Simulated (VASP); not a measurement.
# Ir3C4 (Pm-3m) in VASP: a series of runs

Runs on Ir3C4. Level: PBE. Tasks: single point, relaxation of cell and atoms.

Program: VASP 6.6.1. These are calculated values, not measurements. Logs are shortened: lines on timing, memory, paths and dates and some standing lists are left out, and cuts for length are marked.

## 1. The cell of the first run

Symmetry: Pm-3m, No. 221, cubic system. Conventional cell: a = 4.274 Å, b = 4.274 Å, c = 4.274 Å, α = 90.00°, β = 90.00°, γ = 90.00°. Ir (site symmetry 4/mmm) is surrounded by 6 C at 2.14 Å. C (site symmetry m-3m) has 6 Ir at 2.14 Å as nearest neighbours. Around C (site symmetry 4/mmm) lie 4 Ir at 2.14 Å.

The cell was built by a generator and needn't be a form met in nature.

## 2. Single point, PBE (species swapped into the W3N4 type (Pm-3m, No. 221))

INCAR reads:

```
SYSTEM = Ir3C4
  PREC = Accurate
  ENCUT = 520
  EDIFF = 1E-7
  ISMEAR = 0
  SIGMA = 0.1
  LREAL = .FALSE.
  LASPH = .TRUE.
  NELM = 60
  ALGO = Fast
  ISIF = 2
  LWAVE = .FALSE.
  LCHARG = .FALSE.
  GGA = PE
  NBANDS = 30
```

KPOINTS reads:

```
Automatic mesh
0
G
  4 4 4
  0 0 0
```

POSCAR reads:

```
Ir3C4
1.0
    4.2739355048      0.0000000000      0.0000000000
    0.0000000000      4.2739355048      0.0000000000
    0.0000000000      0.0000000000      4.2739355048
Ir C
3 4
Direct
    0.5000000000      0.5000000000      0.0000000000
    0.0000000000      0.5000000000      0.5000000000
    0.5000000000      0.0000000000      0.5000000000
    0.5000000000      0.5000000000      0.5000000000
    0.5000000000      0.0000000000      0.0000000000
    0.0000000000      0.5000000000      0.0000000000
    0.0000000000      0.0000000000      0.5000000000
```

Potentials or basis: VASP PAW PBE potentials, release 64 (Ir, C).

Started as:

```
$ cat potpaw_PBE.64/Ir/POTCAR potpaw_PBE.64/C/POTCAR > POTCAR
$ mpirun -np 1 vasp_std > vasp.out
```

OUTCAR:

```text
SYSTEM = Ir3C4
   PREC = Accurate
   ENCUT = 520
   EDIFF = 1E-7
   ISMEAR = 0
   LREAL = .FALSE.
   LASPH = .TRUE.
   NELM = 60
   ISIF = 2
   GGA = PE

 ion  position               nearest neighbor table
   1  0.500  0.500  0.000-   4 2.14   5 2.14   6 2.14   4 2.14   5 2.14   6 2.14   3 3.02   3 3.02
                             3 3.02   2 3.02   3 3.02   2 3.02   2 3.02   2 3.02
   2  0.000  0.500  0.500-   4 2.14   6 2.14   7 2.14   6 2.14   7 2.14   4 2.14   3 3.02   3 3.02
                             1 3.02   1 3.02   3 3.02   1 3.02   1 3.02   3 3.02
   3  0.500  0.000  0.500-   4 2.14   5 2.14   7 2.14   5 2.14   4 2.14   7 2.14   2 3.02   1 3.02
                             2 3.02   1 3.02   1 3.02   2 3.02   1 3.02   2 3.02
   4  0.500  0.500  0.500-   1 2.14   2 2.14   3 2.14   1 2.14   3 2.14   2 2.14
   5  0.500  0.000  0.000-   1 2.14   3 2.14   3 2.14   1 2.14
   6  0.000  0.500  0.000-   1 2.14   2 2.14   2 2.14   1 2.14
   7  0.000  0.000  0.500-   2 2.14   3 2.14   2 2.14   3 2.14

  LATTYP: Found a simple cubic cell.
 ALAT       =     4.2739355048

  Lattice vectors:

 A1 = (   4.2739355048,   0.0000000000,   0.0000000000)
 A2 = (   0.0000000000,   4.2739355048,   0.0000000000)
 A3 = (   0.0000000000,   0.0000000000,   4.2739355048)

Analysis of symmetry for initial positions (statically):
=====================================================================
 Subroutine PRICEL returns:
 Original cell was already a primitive cell.

 Routine SETGRP: Setting up the symmetry group for a
 simple cubic supercell.

 Subroutine GETGRP returns: Found 48 space group operations
 (whereof 48 operations were pure point group operations)
 out of a pool of 48 trial point group operations.

The static configuration has the point symmetry O_h .

Analysis of symmetry for dynamics (positions and initial velocities):
=====================================================================
 Subroutine PRICEL returns:
 Original cell was already a primitive cell.

 Routine SETGRP: Setting up the symmetry group for a
 simple cubic supercell.

 Subroutine GETGRP returns: Found 48 space group operations
 (whereof 48 operations were pure point group operations)
 out of a pool of 48 trial point group operations.

The dynamic configuration has the point symmetry O_h .

 Subroutine INISYM returns: Found 48 space group operations
 (whereof 48 operations are pure point group operations),
 and found     1 'primitive' translations

----------------------------------------------------------------------------------------

                                     Primitive cell

  volume of cell :      78.0699

  direct lattice vectors                    reciprocal lattice vectors
     4.273935505  0.000000000  0.000000000     0.233976390  0.000000000  0.000000000
     0.000000000  4.273935505  0.000000000     0.000000000  0.233976390  0.000000000
     0.000000000  0.000000000  4.273935505     0.000000000  0.000000000  0.233976390

  length of vectors
     4.273935505  4.273935505  4.273935505     0.233976390  0.233976390  0.233976390

  position of ions in fractional coordinates (direct lattice)
     0.500000000  0.500000000  0.000000000
     0.000000000  0.500000000  0.500000000
     0.500000000  0.000000000  0.500000000
     0.500000000  0.500000000  0.500000000
     0.500000000  0.000000000  0.000000000
     0.000000000  0.500000000  0.000000000
     0.000000000  0.000000000  0.500000000

  ion indices of the primitive-cell ions
   primitive index   ion index
                 1           1
                 2           2
                 3           3
                 4           4
                 5           5
                 6           6
                 7           7

----------------------------------------------------------------------------------------

 KPOINTS: Automatic mesh

Automatic generation of k-mesh.
 Grid dimensions read from file:
 generate k-points for:    4    4    4

 Generating k-lattice:

  Cartesian coordinates                     Fractional coordinates (reciprocal lattice)
     0.058494097  0.000000000  0.000000000     0.250000000  0.000000000  0.000000000
     0.000000000  0.058494097  0.000000000     0.000000000  0.250000000  0.000000000
     0.000000000  0.000000000  0.058494097     0.000000000  0.000000000  0.250000000

  Length of vectors
     0.058494097  0.058494097  0.058494097

  Shift w.r.t. Gamma in fractional coordinates (k-lattice)
     0.000000000  0.000000000  0.000000000

 Subroutine IBZKPT returns following result:
 ===========================================

 Found     10 irreducible k-points:

 Following reciprocal coordinates:
            Coordinates               Weight
  0.000000  0.000000  0.000000      1.000000
  0.250000  0.000000  0.000000      6.000000
  0.500000  0.000000  0.000000      3.000000
  0.250000  0.250000  0.000000     12.000000
  0.500000  0.250000  0.000000     12.000000
  0.500000  0.500000  0.000000      3.000000
  0.250000  0.250000  0.250000      8.000000
  0.500000  0.250000  0.250000     12.000000
  0.500000  0.500000  0.250000      6.000000
  0.500000  0.500000  0.500000      1.000000
   k-points           NKPTS =     10   k-points in BZ     NKDIM =     10   number of bands    NBANDS=     30
   number of dos      NEDOS =    301   number of ions     NIONS =      7
   total plane-waves  NPLWV =  32768
   dimension x,y,z NGX =    32 NGY =   32 NGZ =   32
   dimension x,y,z NGXF=    64 NGYF=   64 NGZF=   64
   ions per type =               3   4
   NGX,Y,Z   is equivalent  to a cutoff of  12.45, 12.45, 12.45 a.u.
   NGXF,Y,Z  is equivalent  to a cutoff of  24.89, 24.89, 24.89 a.u.
 SYSTEM =  Ir3C4
   PREC   = accura    normal or accurate (medium, high low for compatibility)
   ISTART =      0    job   : 0-new  1-cont  2-samecut
   ICHARG =      2    charge: 1-file 2-atom 10-const
   ISPIN  =      1    spin polarized calculation?
   LNONCOLLINEAR =      F non collinear calculations
   LSORBIT =      F    spin-orbit coupling
   LASPH  =      T    aspherical Exc in radial PAW
   ENCUT  =  520.0 eV  38.22 Ry    6.18 a.u.   7.95  7.95  7.95*2*pi/ulx,y,z
   NELM   =     60;   NELMIN=  2; NELMDL= -5     # of ELM steps
   EDIFF  = 0.1E-06   stopping-criterion for ELM
   LREAL  =      F    real-space projection
   EDIFFG = 0.1E-05   stopping-criterion for IOM
   NSW    =      0    number of steps for IOM
   IBRION =     -1    ionic relax: 0-MD 1-quasi-New 2-CG
   NFREE  =      0    steps in history (QN), initial steepest desc. (CG)
   ISIF   =      2    stress and relaxation
   ISYM   =      2    0-nonsym 1-usesym 2-fastsym
   POTIM  = 0.5000    time-step for ionic-motion
   TEBEG  =    0.0;   TEEND  =   0.0 temperature during run
   PSTRESS=    0.0 pullay stress
   NELECT =      43.0000    total number of electrons
   NUPDOWN=      -1.0000    fix difference up-down
   EMIN   =  10.00;   EMAX   =-10.00  energy-range for DOS
   EFERMI =   0.00;   METHOD = LEGACY
   ISMEAR =     0;   SIGMA  =   0.10  broadening in eV -4-tet -1-fermi 0-gaus
   EFERMI_NEDOS =   21; number of points for ismear=-14 and -15
   IALGO  =     68    algorithm
   IMIX   =      4    mixing-type and parameters
     AMIX     =   0.40;   BMIX     =  1.00
     AMIX_MAG =   1.60;   BMIX_MAG =  1.00
  volume/ion in A,a.u.               =      11.15        75.26
  Fermi-wavevector in a.u.,A,eV,Ry     =   1.341950  2.535918 24.501779  1.800830
  Thomas-Fermi vector in A             =   2.470143
   LORBIT       =      0    0 simple, 1 ext, 2 COOP (PROOUT), +10 PAW based schemes
   GGA     = PE    functional components
   LHFCALC =     F    Hartree Fock is set to
   AEXX    =    0.0000 exact exchange contribution
   IVDW    =     0    specifies the selected vdW correction
   LEPSILON=     F    determine dielectric tensor
   LRPA    =     F    only Hartree local field effects (RPA)
 non-spin polarized calculation
 RMM-DIIS sequential band-by-band and
 Gauss-broadening in eV      SIGMA  =   0.10
  energy-cutoff  :      520.00
  volume of cell :       78.07
 maximum number of plane-waves:      2176
 NGX is ok and might be reduce to    32
   NGX = 15   NGY = 15   NGZ = 15

 number of electron      43.0000005 magnetization

 Free energy of the ion-electron system (eV)
  ---------------------------------------------------
  ext. energy  EPLUGINS =         0.00000000
  ---------------------------------------------------
  free energy    TOTEN  =       -51.95373316 eV

  energy without entropy =      -51.90878328  energy(sigma->0) =      -51.93125822

 E-fermi :   8.0695     XC(G=0): -12.5936

 val. band max:        8.0447769339   @ k =   0.5000   0.2500   0.0000
 cond. band min:       8.1306218099   @ k =   0.5000   0.0000   0.0000
 fundamental gap:      0.0858448760
 Fermi energy:         8.0695337780

 k-point     1 :       0.0000    0.0000    0.0000
  band No.  band energies     occupation
      1      -7.1667      2.00000
      2      -4.9614      2.00000
      3      -3.9512      2.00000
      4      -3.9512      2.00000
      5       2.4012      2.00000
      6       2.4012      2.00000
[... 22 lines left out ...]
     29       9.6333      0.00000
     30       9.6333      0.00000

 k-point     2 :       0.2500    0.0000    0.0000
  band No.  band energies     occupation
      1      -6.7039      2.00000
      2      -4.6882      2.00000
      3      -4.0531      2.00000
      4      -3.4983      2.00000
      5       1.5229      2.00000
      6       2.2621      2.00000
[... 22 lines left out ...]
     29       9.6670      0.00000
     30      11.0114      0.00000

 k-point     3 :       0.5000    0.0000    0.0000
  band No.  band energies     occupation
      1      -6.0157      2.00000
      2      -4.5049      2.00000
      3      -4.2257      2.00000
      4      -2.8704      2.00000
      5       0.8008      2.00000
      6       1.0436      2.00000
[... 220 lines left out ...]
     29      15.1665      0.00000
     30      15.2367      0.00000

 k-point    10 :       0.5000    0.5000    0.5000
  band No.  band energies     occupation
      1      -3.4690      2.00000
      2      -2.2796      2.00000
      3      -2.2796      2.00000
      4      -2.2796      2.00000
      5      -1.3016      2.00000
      6      -1.3016      2.00000
[... 22 lines left out ...]
     29      15.4069      0.00000
     30      15.6457      0.00000

------------------------ aborting loop because EDIFF is reached ----------------------------------------

  FORCE on cell =-STRESS in cart. coord.  units (eV):
  Direction    XX          YY          ZZ          XY          YZ          ZX
  --------------------------------------------------------------------------------------
  -------------------------------------------------------------------------------------
  Total        0.8345179      0.8345179      0.8345179      0.0000000     -0.0000000     -0.0000000
  in kB       17.1262523     17.1262523     17.1262523      0.0000000     -0.0000000     -0.0000000
  external PRESSURE =      17.1262523 kB  Pullay stress =       0.0000000 kB

 VOLUME and BASIS-vectors are now :
 -----------------------------------------------------------------------------
  energy-cutoff  :      520.00
  volume of cell :       78.07
      direct lattice vectors                 reciprocal lattice vectors
     4.273935505  0.000000000  0.000000000     0.233976390  0.000000000  0.000000000
     0.000000000  4.273935505  0.000000000     0.000000000  0.233976390  0.000000000
     0.000000000  0.000000000  4.273935505     0.000000000  0.000000000  0.233976390

 POSITION                                       TOTAL-FORCE (eV/Angst)
 -----------------------------------------------------------------------------------
      2.13697      2.13697      0.00000         0.000000      0.000000      0.000000
      0.00000      2.13697      2.13697         0.000000      0.000000      0.000000
      2.13697      0.00000      2.13697         0.000000      0.000000      0.000000
      2.13697      2.13697      2.13697         0.000000      0.000000      0.000000
      2.13697      0.00000      0.00000         0.000000      0.000000      0.000000
      0.00000      2.13697      0.00000         0.000000      0.000000      0.000000
      0.00000      0.00000      2.13697         0.000000      0.000000      0.000000
 -----------------------------------------------------------------------------------
    total drift:                                0.000000     -0.000000     -0.000000

  FREE ENERGIE OF THE ION-ELECTRON SYSTEM (eV)
  ---------------------------------------------------
  free  energy   TOTEN  =       -51.9537331586 eV

  energy  without entropy=      -51.9087832840  energy(sigma->0) =      -51.93125822
```

It took 17 s on 1 thread of AMD EPYC 9R45 (Zen 5), shared host; peak memory 0.15 GiB.

What came out:

```yaml
Free_energy: -51.9537 eV
Pressure: 1.7 GPa
Band_gap_on_the_k_mesh: none (metal or under the smearing width)
```

Levels at points of the mesh, in eV from the Fermi level:
```csv
k point,band 18,band 19,band 20,band 21,band 22,band 23,band 24,band 25,band 26,band 27
"(0.00, 0.00, 0.00)",-1.61,-1.61,-1.60,-1.60,-1.60,-0.51,-0.51,-0.51,0.53,0.53
"(0.50, 0.00, 0.00)",-2.00,-1.28,-0.51,0.06,0.06,0.23,0.23,0.42,1.60,1.79
"(0.50, 0.50, 0.00)",-0.92,-0.92,0.46,0.46,0.91,1.05,1.07,1.17,1.95,1.95
"(0.50, 0.50, 0.50)",-1.36,-1.36,-0.09,-0.09,-0.09,1.65,2.51,2.51,7.04,7.05
```

Caveat: the k mesh is coarse (spacing up to 0.37 Å⁻¹), so the values aren't converged. Spin-orbit coupling is left out, which matters for the levels of Ir.

## 3. Relaxation of cell and atoms, PBE (species swapped into the W3N4 type (Pm-3m, No. 221))

INCAR reads:

```
PREC     = Accurate       # precision mode
ENCUT    = 600            # plane-wave cutoff, eV
EDIFF    = 1E-7           # SCF threshold, eV
ISMEAR   = 0              # smearing method
SIGMA    = 0.1            # smearing width, eV
LREAL    = F              # projectors in reciprocal space
LASPH    = T              # aspherical terms in the spheres
NELM     = 100            # most SCF steps
ALGO     = Normal         # electronic algorithm
ISIF     = 3              # what is computed and relaxed
LWAVE    = F              # write WAVECAR
LCHARG   = F              # write CHGCAR
GGA      = PE             # functional
IBRION   = 2              # ionic algorithm
NSW      = 90             # ionic steps
EDIFFG   = -0.04          # ionic threshold
```

KPOINTS reads:

```
regular mesh
0
Gamma
  4 4 4
```

POSCAR: that of step 2 with these lines changed.

```diff
@@ -2,5 +2,5 @@
 1.0
-    4.2739355048      0.0000000000      0.0000000000
-    0.0000000000      4.2739355048      0.0000000000
-    0.0000000000      0.0000000000      4.2739355048
+    4.2361556200      0.0000000000      0.0000000000
+    0.0000000000      4.2361556200      0.0000000000
+    0.0000000000      0.0000000000      4.2361556200
 Ir C
```

Potentials or basis: VASP PAW PBE potentials, release 64 (Ir, C).

Started as:

```
$ cat potpaw_PBE.64/Ir/POTCAR potpaw_PBE.64/C/POTCAR > POTCAR
$ mpirun -np 1 vasp_std > vasp.out
```

Wall time 55 s (1 thread of AMD EPYC 9R45 (Zen 5), shared host); peak memory 0.19 GiB.

It converged, with:

- Free energy: -51.9567 eV
- Relaxed volume: 11.23 Å³/atom
- Relaxed cell: a = 4.283 Å, b = 4.283 Å, c = 4.283 Å, α = 90.00°, β = 90.00°, γ = 90.00°
- Space group after relaxing (to 0.05 Å): Pm-3m (No. 221)
- Energy gained by relaxing: 10.6 meV/atom
- Ionic steps: 3
- Pressure after relaxing: -0.2 GPa

The path:
```csv
step,energy change (eV),largest force (eV/Å),pressure (GPa),volume (Å³)
1,0.0000,0.0000,9.80,76.02
2,0.1716,0.0000,-14.73,83.56
3,-0.0742,0.0000,-0.18,78.58
```

Final structure:
```yaml
crystal:
  lattice:
    - [4.28331, 0.00000, 0.00000]
    - [0.00000, 4.28331, 0.00000]
    - [0.00000, 0.00000, 4.28331]
  atoms:
    - { symbol: Ir, position: [0.50000, 0.50000, 0.00000] }
    - { symbol: Ir, position: [0.00000, 0.50000, 0.50000] }
    - { symbol: Ir, position: [0.50000, 0.00000, 0.50000] }
    - { symbol: C, position: [0.50000, 0.50000, 0.50000] }
    - { symbol: C, position: [0.50000, 0.00000, 0.00000] }
    - { symbol: C, position: [0.00000, 0.50000, 0.00000] }
    - { symbol: C, position: [0.00000, 0.00000, 0.50000] }
```

Levels at points of the mesh, in eV from the Fermi level:
| k point | band 18 | band 19 | band 20 | band 21 | band 22 | band 23 | band 24 | band 25 |
| --- | --- | --- | --- | --- | --- | --- | --- | --- |
| (0.00, 0.00, 0.00) | -1.59 | -1.59 | -1.59 | -1.59 | -1.59 | -0.51 | -0.51 | -0.51 |
| (0.50, 0.00, 0.00) | -1.98 | -1.26 | -0.51 | 0.06 | 0.06 | 0.23 | 0.23 | 0.40 |
| (0.50, 0.50, 0.00) | -0.92 | -0.92 | 0.45 | 0.45 | 0.91 | 1.05 | 1.07 | 1.15 |
| (0.50, 0.50, 0.50) | -1.36 | -1.36 | -0.10 | -0.10 | -0.10 | 1.63 | 2.49 | 2.49 |

Caveat: the k mesh is coarse (spacing up to 0.37 Å⁻¹), so the values aren't converged; the bands computed are all filled at some k points, so no gap is given. The run has no spin-orbit coupling, so splittings on Ir are missing.

The «fundamental gap» in VASP's log is the distance between the sampled levels on either side of the Fermi energy, which even a metal has on a finite mesh.

Follow-up:

There is a warning in the output of one of the VASP runs behind these results (Ir3C4, PBE, 4×4×4 mesh):

```
Your highest band is occupied at some k-points! Unless you are
performing a calculation for an insulator or semiconductor, without
unoccupied bands, you have included TOO FEW BANDS!! Please increase
the parameter NBANDS in file INCAR to ensure that the highest band
is unoccupied at all k-points. It is always recommended to include
a few unoccupied bands to accelerate the convergence of
molecular-dynamics runs (even for insulators or semiconductors),
since the presence of unoccupied bands improves wavefunction
prediction and helps to suppress 'band-crossings'.
```

With 25 bands the highest one wasn't always empty. A run without an empty band can't tell whether further states should be occupied, and if they should, its results are off.

The run was repeated with this line in the INCAR, all else as before:

```
NBANDS = 35
```

The warning no longer appears.

|  | first run | second run |
| --- | --- | --- |
| energy per atom, σ → 0 (eV) | -7.4190 | -7.4190 |
| relaxed volume per atom (Å³) | 11.23 | 11.23 |
| relaxed length of the first cell vector (Å) | 4.283 | 4.283 |

Here the values hardly move, which could only be known by checking.

Both runs used VASP 6.6.1, the later one in a build with local bug fixes. The second took 90 s on one core of an Intel Xeon Platinum 8375C, on a shared host.
